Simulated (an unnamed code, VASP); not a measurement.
# NiTe2: VASP beside the unnamed code

One calculation is typed for both programs; each brings its own data sets. How far apart do they land? The structure shown is the start of the unnamed-code relaxation below; VASP solves that cell, so the two are compared at the walk's first step.

Program: the unnamed code. Level of theory: plane waves, with VASP 6.6.1 beside it; single point at LDA. Results are calculated unless marked as measured.

### Step 1. Starting point

The cell holds 3 atoms: 1 Ni and 2 Te. Cell: a = 3.680 Å, b = 3.680 Å, c = 30.424 Å, α = 90.0°, β = 90.0°, γ = 120.0°. Vacuum lies along c. The height across the vacuum is the one that the program set for its solve, not the one typed.

### Step 2. The unnamed code: relaxation, LDA

The unnamed code runs on its default PAW (the set named soft_2) files.

The two programs are compared at the cell with which this relaxation starts, whose forces are those of its first step.

input.yaml reads:

```yaml
crystal:
  lattice:
    - [3.68, 0.0, 0.0]
    - [-1.84, 3.18697, 0.0]
    - [0.0, 0.0, 20.0]
  atoms:
    - { symbol: Ni, position: [0.0, 0.0, 0.5] }
    - { symbol: Te, position: [0.333333, 0.666667, 0.5828] }
    - { symbol: Te, position: [0.666667, 0.333333, 0.4172] }
  periodic: [true, true, false]
kpoints:
  mp_grid: { grid: [6, 6, 1] }
hamiltonian:
  xc: lda
scf:
  occupations: { method: gaussian, width: 0.1 }
output:
  forces: true
  stress: true
  eigenvalues: true
relax:
  adjacent_minimum: "off"
  f_tol: 0.05
  max_steps: 80
  cell: { stress_2d_tol: 0.02 }
```

Run with:

```console
$ dft run input.yaml --threads 8 --pin off --max-ram 14336MiB --backend cpu --events-out ev --progress --plain --runs-dir out
```

Some long numbers in the logs are rounded to 6 decimals here.

The program printed:

```text
Warning: crystal.periodic: the lattice vector that does not repeat stood 0.000° off the slab's normal, 20.000 Å along it as the deck builds it. The run solves the slab on a vector along the normal, 30.424 Å long, with every atom where it was (on the deck's vector they left 16.69 Å outside them, and the widest stretch free of ions among them is 1.66 Å). A fractional position that the run reports is one of the run's ce [...]
Warning: the atoms were moved onto the symmetric positions of the space group found under crystal.symmetry.tolerance 1.0e-5 (fractional; no operation is sought that the atoms, as they stand in a round, miss by more than twice it, and no atom is moved by as much as it), and the run uses the moved positions. Before a round's move an operation carried an atom to 3.68e-6 Å from where it should land, the largest such dist [...]
[...]
SCF iter   5: F=—  HF=-19428.024311 eV  |F-HF|=—  |Δ(HF+E_count)|=   5.21e-5  Δρ=6.25e-5  dr2=1.38e-5  ethr=1.58e-7  ⟨swp⟩=1.3  Hψ=217  notcnv=0
SCF iter   6: F=—  HF=-19428.024325 eV  |F-HF|=—  |Δ(HF+E_count)|=   1.39e-5  Δρ=2.14e-5  dr2=1.20e-6  ethr=2.76e-8  ⟨swp⟩=3.0  Hψ=322  notcnv=0
SCF iter   7: F=—  HF=-19428.024327 eV  |F-HF|=—  |Δ(HF+E_count)|=   2.14e-6  Δρ=1.01e-5  dr2=2.69e-7  ethr=2.40e-9  ⟨swp⟩=2.1  Hψ=290  notcnv=0
SCF iter   8: F=-19428.024327 eV  HF=-19428.024327 eV  |F-HF|=9.82e-9  |Δ(HF+E_count)|=   2.56e-7  Δρ=1.43e-6  dr2=5.44e-9  ethr=2.40e-10  ⟨swp⟩=12.1  Hψ=1166  notcnv=0
SCF 5 converged in 8 iterations: F = -19428.024327 eV  dr2 = 5.44e-9
relax step   5: F+E_penalty+E_count = -19428.02432709 eV  Δ(F+E_penalty+E_count) = -9.972e-4 eV  max|allowed force component| = 4.604e-2 eV/Å  Δτ_max = 0.0142 Å  P = -0.081 N/m  Ω = 335.215 Å³  energy of the carried Pulay correction = +1.338e-3 eV  fix = [c, alpha, beta]  reactions: c -0.000 N/m  (8 SCF iters, dr2 threshold 1.20e-7 eV, accepted)
[...]
relax step   6: F+E_penalty+E_count = -19428.02452032 eV  Δ(F+E_penalty+E_count) = -1.932e-4 eV  max|allowed force component| = 2.705e-3 eV/Å  Δτ_max = 0.0050 Å  P = -0.018 N/m  Ω = 335.527 Å³  energy of the carried Pulay correction = +1.318e-3 eV  fix = [c, alpha, beta]  reactions: c -0.000 N/m  (6 SCF iters, dr2 threshold 9.25e-9 eV, accepted)
[...]
relax step   7: F+E_penalty+E_count = -19428.02313548 eV  Δ(F+E_penalty+E_count) = +1.385e-3 eV  max|allowed force component| = 2.335e-3 eV/Å  Δτ_max = 0.0000 Å  P = -0.018 N/m  Ω = 335.527 Å³  fix = [c, alpha, beta]  reactions: c -0.000 N/m  stress off target by 1.80e-2 N/m on what of the cell is left free  SCF on the basis re-selected at this cell (its energy is not comparable with the rows above)  (10 SCF iters)
basis re-selected at this cell: Δ(F+E_penalty+E_count) = +1.385e-3 eV, ΔP = -0.000 N/m vs the last step (what re-selecting the basis moved, of the pressure what is left beyond the Pulay correction that the steps carried, after the strain that the cell walked since its last selection, with what the two solves' SCF thresholds leave and, on support functions, any second-order correction that the steps lacked; it is no measure of the basis error at this ecutwfc). The dense FFT grid was sized anew with the basis: this SCF ran on 24×24×216 points, the steps before it on 25×25×216, so part of this shift can come from that change (see relax.cell in the input reference). [rest of the remark cut]
SCF converged after 10 iterations
Free energy (F): -19428.023135 eV
Harris-Foulkes:  -19428.023135 eV  (|F-HF|=3.64e-12)
Internal energy: -19428.001126 eV  (E = F + TS)
E sigma→0 (E₀):  -19428.012131 eV
Entropy (-TS):   -0.022010 eV (-7.337 meV/atom)
Fermi energy:    -4.660627 eV
--- Per-component energies (eV) ---
  E_band       = -1670.066753
  E_kinetic    = 651.277135
  E_local      = -132890.502355  (includes V_loc(G=0)·N_el)
  E_nonlocal   = 30.903235
  E_hartree    = 66076.818760
  E_xc         = -333.556418
  E_vxc        = -320.902889  (∫ρ·V_xc dr)
  E_paw        = -10585.352927  (= ΣΔE_a)
  E_vpaw       = -1294.479581  (= ΣTr[D̂ρ^β])
  E_aug_tail   = 0.000011  (compensation charges beyond the density's cutoff)
  E_ewald      = 57620.619990
  E_core_change = 1.791443  (= ΣΔE_core)
  E_smearing   = -0.022010  (= −TS)
  E_closure    = 0.000000  (closes the sum)
  Σ components = -19428.023135   (vs F -19428.023135, Δ=0.00e0)
--- Forces (eV/Å), atoms counted from 1 ---
  atom   1  Ni    -0.00000000     0.00000000     0.00000000
  atom   2  Te    -0.00000000     0.00000000    -0.00233491
  atom   3  Te     0.00000000     0.00000000     0.00233491
  max |Σ_I F_I| component: 1.45e-19 eV/Å
--- 2D stress c σ (N/m, compression-positive) ---
       -0.018002      -0.000000      -0.000000
        0.000000      -0.018002       0.000000
       -0.000000       0.000000      -0.000000
  P = ½ c Tr σ = -0.0180 N/m
--- Band table (eV; the first three rows and the last of 7) ---
  k-point 0: bands = ["-107.7525", "-68.6262", "-68.5740", "-68.5740", "-41.8942", "-41.8942", "-41.8942", "-41.8942", "-41.8470", "-41.8470", "-41.8373", "-41.8373", "-41.8312", "-41.8285", "-18.6031", "-16.8719", "-10.1824", "-8.3625", "-8.3625", "-7.2675", "-7.2675", "-6.7760", "-6.1689", "-3.6615", "-3.6615", "-2.5116", "-2.5116", "-0.8966 (-0.8971°)", "-0.4244", "0.4684"]
  k-point 1: bands = ["-107.7525", "-68.6262", "-68.5745", "-68.5741", "-41.8946", "-41.8939", "-41.8899", "-41.8897", "-41.8479", "-41.8473", "-41.8402", "-41.8376", "-41.8281", "-41.8259", "-18.2243", "-16.6119", "-9.8224", "-8.8291", "-8.3069", "-7.6120", "-7.3433", "-6.9234", "-5.7356", "-5.4259", "-4.4145", "-4.1733", "-2.7692", "-0.4408 (-0.4414°)", "-0.0774", "0.6587"]
  k-point 2: bands = ["-107.7524", "-68.6261", "-68.5755", "-68.5744", "-41.8958", "-41.8934", "-41.8814", "-41.8809", "-41.8506", "-41.8478", "-41.8443", "-41.8382", "-41.8224", "-41.8205", "-17.1968", "-16.0328", "-10.1093", "-9.3593", "-8.7397", "-8.2824", "-7.2852", "-7.1568", "-6.7958", "-6.2552", "-5.6588", "-4.2621", "-3.1257", "-1.0090", "0.2405", "0.7698"]
  k-point 6: bands = ["-107.7524", "-68.6260", "-68.5755", "-68.5755", "-41.8861", "-41.8841", "-41.8841", "-41.8832", "-41.8526", "-41.8473", "-41.8473", "-41.8395", "-41.8181", "-41.8181", "-15.7753", "-15.7753", "-10.4504", "-9.7776", "-9.7776", "-8.3933", "-7.8662", "-7.8662", "-7.0196", "-6.4431", "-6.4431", "-4.5861", "-4.5861", "-0.6789", "1.4533", "1.4533"]
  ° read free of the cell's end (the report's vacuum.weakly_bound_levels)
--- Relaxed structure (6 steps of the walk, 6 accepted, 1 SCFs on fresh bases) ---
  F+E_penalty+E_count = -19428.02313548 eV   max|allowed force component| = 2.335e-3 eV/Å   (the final SCF, on the basis selected at the relaxed cell)
  cell:  # Å, volume = 335.5272 Å³
    - [3.568538, 0.0, 0]
    - [-1.784269, 3.090445, 0]
    - [0, 0, 30.424]
  atoms:
    - { symbol: Ni, position: [0, 0, 0.328688] }
    - { symbol: Te, position: [0.333333, 0.666667, 0.376317] }
    - { symbol: Te, position: [0.666667, 0.333333, 0.281058] }
```

It took 6.9 s on 8 threads of Arm Neoverse V2, shared host.

### Step 3. VASP: single point, LDA, start cell, pair 1

The same cell, functional (in two slightly different forms), mesh and smearing now go to VASP, with its own data sets.

Lines of VASP's logs that name or quote its potential files are left out.

INCAR reads:

```
SYSTEM = NiTe2
PREC = Accurate
ENCUT = 520
EDIFF = 1E-06
NELM = 120
ISMEAR = 0
SIGMA = 0.1
LREAL = .FALSE.
ALGO = Normal
GGA = CA
NBANDS = 17
LASPH = .TRUE.
LORBIT = 11
LWAVE = .FALSE.
LCHARG = .FALSE.
ISIF = 2
LDIPOL = .TRUE.
IDIPOL = 3
DIPOL = 0.5 0.5 0.329
LVHAR = .TRUE.
GGA_COMPAT = .FALSE.
NELMDL = -8
KPAR = 2
```

POSCAR reads:

```
NiTe2
1.0
    3.6799980000      0.0000000000      0.0000000000
   -1.8399990000      3.1869720000      0.0000000000
    0.0000000000      0.0000000000     30.4240000000
Ni Te
1 2
Direct
    0.0000000000      0.0000000000      0.3286878780
    0.3333333333      0.6666666667      0.3831185906
    0.6666666667      0.3333333333      0.2742571654
```

KPOINTS reads:

```
Automatic mesh
0
Gamma
6 6 1
0 0 0
```

PAW data sets: Ni and Te (LDA family, release 64).

Run with:

```console
$ mpirun -np 2 vasp_std
```

The program printed:

```text
[banner, memory and clock lines left out]
running    2 mpi-ranks, on    1 nodes
 distrk:  each k-point on    1 cores,    2 groups
 distr:  one band on    1 cores,    1 groups

 POSCAR found type information on POSCAR NiTe
 POSCAR found :  2 types and       3 ions
 LDA part: xc-table for (Slater(with rela. corr.)+CA(PZ))
 , standard interpolation
 POSCAR, INCAR and KPOINTS ok, starting setup
 FFT: planning ... GRIDC
 FFT: planning ... GRID_SOFT
 FFT: planning ... GRID
 WAVECAR not read
 entering main loop
       N       E                     dE             d eps       ncg     rms          rms(c)
DAV:   1     0.128093915081E+03    0.12809E+03   -0.65474E+03   238   0.895E+02
DAV:   2    -0.236793517267E+01   -0.13046E+03   -0.12657E+03   305   0.201E+02
DAV:   3    -0.145649751700E+02   -0.12197E+02   -0.12037E+02   275   0.627E+01
DAV:   4    -0.150854771839E+02   -0.52050E+00   -0.51981E+00   360   0.142E+01
DAV:   5    -0.150921465767E+02   -0.66694E-02   -0.66680E-02   360   0.153E+00
DAV:   6    -0.150923078068E+02   -0.16123E-03   -0.16123E-03   385   0.153E-01
DAV:   7    -0.150923126901E+02   -0.48834E-05   -0.48831E-05   354   0.262E-02
DAV:   8    -0.150923128357E+02   -0.14555E-06   -0.14548E-06   305   0.362E-03    0.137E+01
DAV:   9    -0.211222691676E+02   -0.60300E+01   -0.38352E+01   253   0.128E+02    0.247E+01
DAV:  10    -0.148424506139E+02    0.62798E+01   -0.90093E+00   291   0.575E+01    0.893E+00
DAV:  11    -0.141914145212E+02    0.65104E+00   -0.58833E+00   317   0.537E+01    0.666E+00
DAV:  12    -0.138809108030E+02    0.31050E+00   -0.13740E+00   278   0.207E+01    0.192E+00
DAV:  13    -0.138826199456E+02   -0.17091E-02   -0.10465E-01   278   0.290E+00    0.149E+00
DAV:  14    -0.138756688709E+02    0.69511E-02   -0.13710E-02   295   0.224E+00    0.773E-01
[...]
DAV:  20    -0.138747004532E+02   -0.71737E-04   -0.49939E-06   279   0.302E-02    0.227E-02
DAV:  21    -0.138747499648E+02   -0.49512E-04   -0.63336E-06   266   0.310E-02    0.108E-02
DAV:  22    -0.138747802878E+02   -0.30323E-04   -0.24263E-06   228   0.187E-02    0.142E-03
DAV:  23    -0.138747862391E+02   -0.59512E-05   -0.60223E-07   247   0.537E-03    0.170E-03
DAV:  24    -0.138747934823E+02   -0.72432E-05   -0.22548E-07   210   0.221E-03    0.227E-03
DAV:  25    -0.138747950195E+02   -0.15372E-05   -0.44851E-08   222   0.250E-03    0.146E-03
DAV:  26    -0.138747966118E+02   -0.15924E-05   -0.30631E-08   228   0.211E-03    0.332E-04
DAV:  27    -0.138747971458E+02   -0.53402E-06   -0.22799E-08   228   0.135E-03
   1 F= -.13874797E+02 E0= -.13864916E+02  d E =-.197621E-01
```

OUTCAR, selected parts (step 3):

```text
ion  position               nearest neighbor table
   1  0.000  0.000  0.329-   3 2.69   2 2.69   3 2.69   2 2.69   3 2.69   2 2.69
   2  0.333  0.667  0.383-   1 2.69   1 2.69   1 2.69
   3  0.667  0.333  0.274-   1 2.69   1 2.69   1 2.69

  LATTYP: Found a hexagonal cell.
 ALAT       =     3.6799980000
 C/A-ratio  =     8.2673957975

 Subroutine GETGRP returns: Found 12 space group operations
 (whereof  6 operations were pure point group operations)

The static configuration has the point symmetry C_3v.
 The point group associated with its full space group is D_3d.

 Found      7 irreducible k-points:

   k-points           NKPTS =      7   k-points in BZ     NKDIM =      7   number of bands    NBANDS=     17

   dimension x,y,z NGX =    28 NGY =   28 NGZ =  240
   dimension x,y,z NGXF=    56 NGYF=   56 NGZF=  480

   ENCUT  =  520.0 eV  38.22 Ry    6.18 a.u.   6.84  6.84 56.57*2*pi/ulx,y,z

   NELECT =      22.0000    total number of electrons

 k-points in reciprocal lattice and weights: Automatic mesh
   0.00000000  0.00000000  0.00000000       0.028
   0.16666667  0.00000000  0.00000000       0.167
   0.33333333  0.00000000  0.00000000       0.167
   0.50000000 -0.00000000  0.00000000       0.083
   0.16666667  0.16666667  0.00000000       0.167
   0.33333333  0.16666667  0.00000000       0.333
   0.33333333  0.33333333  0.00000000       0.056

 dipolmoment           0.000000      0.000000      0.000006 electrons x Angstroem

 average (electrostatic) potential at core
       1 -93.7125       2 -97.8549       3 -97.8549

 E-fermi :  -2.4769

 k-point     1 :       0.0000    0.0000    0.0000
  band No.  band energies     occupation
    ...
      5      -5.0633      2.00000
      6      -4.2698      2.00000
      7      -4.2698      2.00000
      8      -4.1380      2.00000
      9      -4.0598      2.00000
     10      -1.3250      0.00000
     11      -1.3250      0.00000
     12      -0.5307      0.00000
     13      -0.5307      0.00000
     14       1.3360      0.00000
    ...

 k-point     2 :       0.1667    0.0000    0.0000
  band No.  band energies     occupation
    ...
      6      -4.6119      2.00000
      7      -4.2999      2.00000
      8      -4.2176      2.00000
      9      -3.6250      2.00000
     10      -2.8856      2.00000
     11      -2.0527      0.00000
     12      -1.8757      0.00000
     13      -0.8220      0.00000
     14       1.8438      0.00000
     15       2.3280      0.00000
    ...

 k-point     3 :       0.3333    0.0000    0.0000
  band No.  band energies     occupation
    ...
      7      -4.3309      2.00000
      8      -4.3177      2.00000
      9      -4.1994      2.00000
     10      -3.6185      2.00000
     11      -2.8469      2.00000
     12      -2.2222      0.00032
     13      -1.2010      0.00000
     14       1.2097      0.00000
     15       2.6335      0.00000
     16       2.9959      0.00000
    ...

  Total       -4.7513224     -4.7513231     -5.9083468      0.0000000      0.0000000      0.0000000
  in kB      -21.3345232    -21.3345265    -26.5298271      0.0000000      0.0000000      0.0000000
  external PRESSURE =     -23.0662923 kB  Pullay stress =       0.0000000 kB

  energy-cutoff  :      520.00
  volume of cell :      356.81
      direct lattice vectors                 reciprocal lattice vectors
     3.679998000  0.000000000  0.000000000     0.271739278  0.156888733  0.000000000
    -1.839999000  3.186972000  0.000000000     0.000000000  0.313777467  0.000000000
     0.000000000  0.000000000 30.424000000     0.000000000  0.000000000  0.032868788

 POSITION                                       TOTAL-FORCE (eV/Angst)
 -----------------------------------------------------------------------------------
      0.00000      0.00000     10.00000         0.000000      0.000000     -0.000000
     -0.00000      2.12465     11.65600        -0.000000     -0.000000     -1.782048
      1.84000      1.06232      8.34400        -0.000000      0.000000      1.782048
 -----------------------------------------------------------------------------------
    total drift:                                0.000000     -0.000000      0.000157

  FREE ENERGIE OF THE ION-ELECTRON SYSTEM (eV)
  ---------------------------------------------------
  free  energy   TOTEN  =       -13.8747971458 eV

  energy  without entropy=      -13.8550350027  energy(sigma->0) =      -13.86491607

 vacuum level on the upper side and lower side of the slab         2.426         2.426

 total charge
# of ion       s       p       d       tot
------------------------------------------
    1        0.395   0.388   8.344   9.127
    2        1.407   1.845   0.038   3.289
    3        1.407   1.845   0.038   3.289
--------------------------------------------------
tot          3.208   4.078   8.419  15.705

[... 3 further parts left out ...]
```

This run has no spin polarisation, so a moment on Ni, if there is one, isn't seen.

### Step 4. Side by side

Known differences besides the potentials themselves: the two LDA forms differ slightly; the unnamed code cuts the interaction across the vacuum, VASP repeats the sheet with a dipole correction; the data sets hold 50 valence electrons in the unnamed code (on its default PAW (the set named soft_2) files) and 22 in VASP; VASP's log shows a relativistic correction to its local exchange, the unnamed code's none; the unnamed code takes its cutoff from its data sets, VASP runs at 520 eV. Total energies have different zeros and are not compared.

Forces (eV/Å; atoms numbered as in POSCAR):

```tsv
atom	unnamed code x, y, z	VASP x, y, z
Ni1	0.000, 0.000, 0.000	0.000, 0.000, 0.000
Te2	0.000, 0.000, -1.799	0.000, 0.000, -1.782
Te3	0.000, 0.000, 1.799	0.000, 0.000, 1.782
```

The forces differ by 8.2 meV/Å r.m.s., which is 1.0 % of the r.m.s. force of 0.840 eV/Å (both taken over all components). With vacuum in the cell, a pressure given here is an average over mostly empty space and none of the material.

### Step 5. The unnamed code: relaxation, LDA

The two programs are compared at the cell with which this relaxation starts, whose forces are those of its first step.

The structure compared here is the start of the unnamed-code relaxation; VASP solves that cell, so the two are compared at the walk's first step.

input.yaml reads:

```yaml
crystal:
  lattice:
    - [3.6437584461, 0.0, 0.0]
    - [-1.8218792231, 3.1555873795, 0.0]
    - [0.0, 0.0, 30.424]
  atoms:
    - { symbol: Ni, position: [0.0, 0.0, 0.328687878] }
    - { symbol: Te, position: [0.3333333333, 0.6666666667, 0.3738652735] }
    - { symbol: Te, position: [0.6666666667, 0.3333333333, 0.2835104825] }
  periodic: [true, true, false]
kpoints:
  mp_grid: { grid: [15, 15, 1] }
hamiltonian:
  xc: lda
scf:
  occupations: { method: methfessel_paxton, width: 0.15 }
output:
  forces: true
  stress: true
  eigenvalues: true
  write_density: true
  write_potential: true
  elf: true
  volumetric_format: npy
relax:
  adjacent_minimum: "off"
  f_tol: 0.001
  max_steps: 60
  cell: { stress_2d_tol: 0.002 }
```

Run with:

```console
$ dft run input.yaml --threads 8 --pin off --max-ram 14336MiB --backend cpu --events-out ev --progress --plain --runs-dir out
```

The program printed:

```text
[...]
Crystal: 3 atoms, lattice volume = 349.821 Å³
Basis set: ecut = 420 eV, 6749 PW (Γ)
Bands: 30, of which v1, the nominal top of the filled ones, is band 25 counted from 1 (24 counted from 0)
Symmetry: 12 space group operations
[...]
k-points: 27 of 225
[...]
° read free of the cell's end (the report's vacuum.weakly_bound_levels)
--- Relaxed structure (3 steps of the walk, 3 accepted, 1 SCFs on fresh bases) ---
[...]
cell:  # Å, volume = 349.8242 Å³
    - [3.643774, 2.8867729327224547e-11, 0]
    - [-1.821887, 3.155601, 0]
    - [0, 0, 30.424]
  atoms:
    - { symbol: Ni, position: [0, 0, 0.328687878] }
    - { symbol: Te, position: [0.333333, 0.666667, 0.373860] }
    - { symbol: Te, position: [0.666667, 0.333333, 0.283515] }
[key lines of the parts left out:]
SCF converged after 13 iterations
Free energy (F): -19428.112111 eV
Fermi energy:    -4.716176 eV
P = ½ c Tr σ = -0.0003 N/m
```

It took 11 s on 8 threads of Arm Neoverse V2, shared host.

(Part 1 of 2 ends here.)

[Lines on the potential files, build, host, timing and source positions are cut from VASP's logs without a mark.]

[Logs are printed without paths, hosts, clocks, repeated set-up lines and the standing remarks that a program may print on its own settings, such as how far it seeks lower states.]

[Hosts, paths, dates, database ids (printed as entryN), source tags and the programs' standing remarks are cut or masked in the printed files.]
